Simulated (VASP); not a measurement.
Si3Te:

```
CELL_PARAMETERS angstrom
0.00000 3.68164 3.68164
3.68164 0.00000 3.68164
3.68164 3.68164 0.00000
ATOMIC_POSITIONS crystal
Si 0.50000 0.50000 0.50000
Si 0.25000 0.25000 0.25000
Si 0.75000 0.75000 0.75000
Te 0.00000 0.00000 0.00000
```

| Item | Value |
| --- | --- |
| Program | VASP 6.6.1 |
| Task | relaxation of cell and atoms |
| Functional | PBE |
| Potentials or basis | VASP PAW PBE potentials, release 64 (Si, Te) |
| Cutoff | 600 eV |
| k mesh | 4 × 4 × 4 |
| Occupations | gaussian, width 0.1 eV |
| Spin | no spin polarisation |

At the start: pressure -11.8 GPa; volume 24.95 Å³/atom.

Question: How do energy, volume and symmetry change on relaxing?

Answer: Over 4 steps the energy falls by 359.9 meV/atom and the volume is 17.86 Å³/atom (-28.4 %); space group Fm-3m (No. 225, to 0.05 Å).

Step by step:
```csv
step,energy change (eV),largest force (eV/Å),pressure (GPa),volume (Å³)
1,0.0000,0.0000,-11.76,99.81
2,-1.3909,0.0000,-3.56,75.61
3,-1.4382,0.0000,-0.74,72.24
4,-1.4397,0.0000,0.19,71.42
```

Final structure:
```cif
data_structure
_symmetry_space_group_name_H-M 'P 1'
_symmetry_Int_Tables_number 1
_cell_length_a 4.6571
_cell_length_b 4.6571
_cell_length_c 4.6571
_cell_angle_alpha 60.000
_cell_angle_beta 60.000
_cell_angle_gamma 60.000
_cell_volume 71.42
loop_
_atom_site_label
_atom_site_type_symbol
_atom_site_fract_x
_atom_site_fract_y
_atom_site_fract_z
_atom_site_occupancy
Si1 Si 0.50000 0.50000 0.50000 1
Si2 Si 0.25000 0.25000 0.25000 1
Si3 Si 0.75000 0.75000 0.75000 1
Te1 Te 0.00000 0.00000 0.00000 1
```

Caveat: the k points lie up to 0.41 Å⁻¹ apart in the final cell; the volume moved by over 15 % at a fixed basis, so the end points are rough.

The PBE cell relaxation behind this (4 atoms in its input) took 34 s of wall time on one MPI rank of Intel Xeon 6975P-C (Granite Rapids). Launch command: `mpirun -np 1 vasp_std > vasp.out`. The host was shared, so the time is rough.

Follow-up:

There is a warning in the output of the VASP run above:

```
Your highest band is occupied at some k-points! Unless you are
performing a calculation for an insulator or semiconductor, without
unoccupied bands, you have included TOO FEW BANDS!! Please increase
the parameter NBANDS in file INCAR to ensure that the highest band
is unoccupied at all k-points. It is always recommended to include
a few unoccupied bands to accelerate the convergence of
molecular-dynamics runs (even for insulators or semiconductors),
since the presence of unoccupied bands improves wavefunction
prediction and helps to suppress 'band-crossings'.
```

With 13 bands the highest one wasn't always empty. A run without an empty band can't tell whether further states should be occupied, and if they should, its results are off.

The run was repeated with this line in the INCAR, all else as before:

```
NBANDS = 19
```

The warning no longer appears.

|  | first run | second run |
| --- | --- | --- |
| relaxed volume per atom (Å³) | 17.86 | 17.86 |
| relaxed length of the first cell vector (Å) | 4.657 | 4.657 |

Here the values hardly move, which could only be known by checking.

Both runs used VASP 6.6.1, the later one in a build with local bug fixes. The second took 40 s on one core of an Intel Xeon 6975P-C, on a shared host.
